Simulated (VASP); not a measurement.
NaF:

```
Na F
1.0
     0.00000    2.32000    2.32000
     2.32000    0.00000    2.32000
     2.32000    2.32000    0.00000
Na F
1 1
Direct
  0.00000 0.00000 0.00000
  0.50000 0.50000 0.50000
```

```yaml
Program: VASP 6.6.1
Task: relaxation of cell and atoms
Functional: PBEsol
Potentials_or_basis: VASP PAW PBE potentials, recommended
Cutoff: 300 eV
k_mesh: 8 × 8 × 8
Occupations: gaussian, width 0.02 eV
Spin: no spin polarisation
```

At the start: pressure -51.1 GPa; volume 12.49 Å³/atom.

Task: Where does the relaxation end?

Result: After 7 steps the energy has fallen by 505.6 meV/atom and the volume is 9.60 Å³/atom (-23.2 %); space group Fm-3m (No. 225).

Step by step:
| step | energy change (eV) | largest force (eV/Å) | pressure (GPa) | volume (Å³) |
| --- | --- | --- | --- | --- |
| 1 | 0.0000 | 0.0000 | -51.05 | 24.97 |
| 2 | 1.0225 | 0.0000 | 138.11 | 13.18 |
| 3 | -1.0057 | 0.0000 | -4.51 | 19.57 |
| 4 | -1.0110 | 0.0000 | -0.69 | 19.24 |
| 5 | -1.0110 | 0.0000 | 0.64 | 19.14 |
| 6 | -1.0111 | 0.0000 | -0.47 | 19.23 |
| 7 | -1.0111 | 0.0000 | 0.03 | 19.19 |

Final structure:
```
CELL_PARAMETERS angstrom
0.00000 2.12497 2.12497
2.12497 0.00000 2.12497
2.12497 2.12497 0.00000
ATOMIC_POSITIONS crystal
Na 0.00000 0.00000 0.00000
F 0.50000 0.50000 0.50000
```

Caveat: the volume moved by over fifteen percent; the PAW data sets were made with another functional, which shifts forces and pressure a little; the volume moved by -23 % from the deposited cell, more than functionals usually miss.

Run time: the PBEsol cell relaxation behind this (2 atoms in its input) took 33 s on one MPI rank of AMD EPYC 7R13 (Zen 3). The command was `mpirun -np 1 vasp_std > vasp.out`. The host was shared, so the time is rough.

Checking the settings:

There is a fault in the input of the VASP run above. ENCUT = 300 eV lies below the default cutoff (ENMAX) of the F potential. An incomplete basis shows most in the stress, where it acts as a false pressure (Pulay stress), and so also in a relaxed cell. The usual choice for stresses is about 1.3 times the largest ENMAX.

The run was repeated with this line in the INCAR, all else as before:

```
ENCUT = 520
```

|  | first run | second run |
| --- | --- | --- |
| relaxed volume per atom (Å³) | 9.60 | 12.39 |
| relaxed length of the first cell vector (Å) | 3.005 | 3.272 |
| gap on the k mesh (eV) | 7.82 | 6.18 |

With the change the relaxed volume per atom grows by 2.79 Å³ (29 %) and the gap falls by 1.64 eV. As far as this setting goes, the second run's values are the better ones. The other settings and the input cell are as before, and weren't tested.

Both runs used VASP 6.6.1, the later one in a build with local bug fixes that don't change this comparison. The second took 11 s on one core of an Intel Xeon 6975P-C, on a shared host.
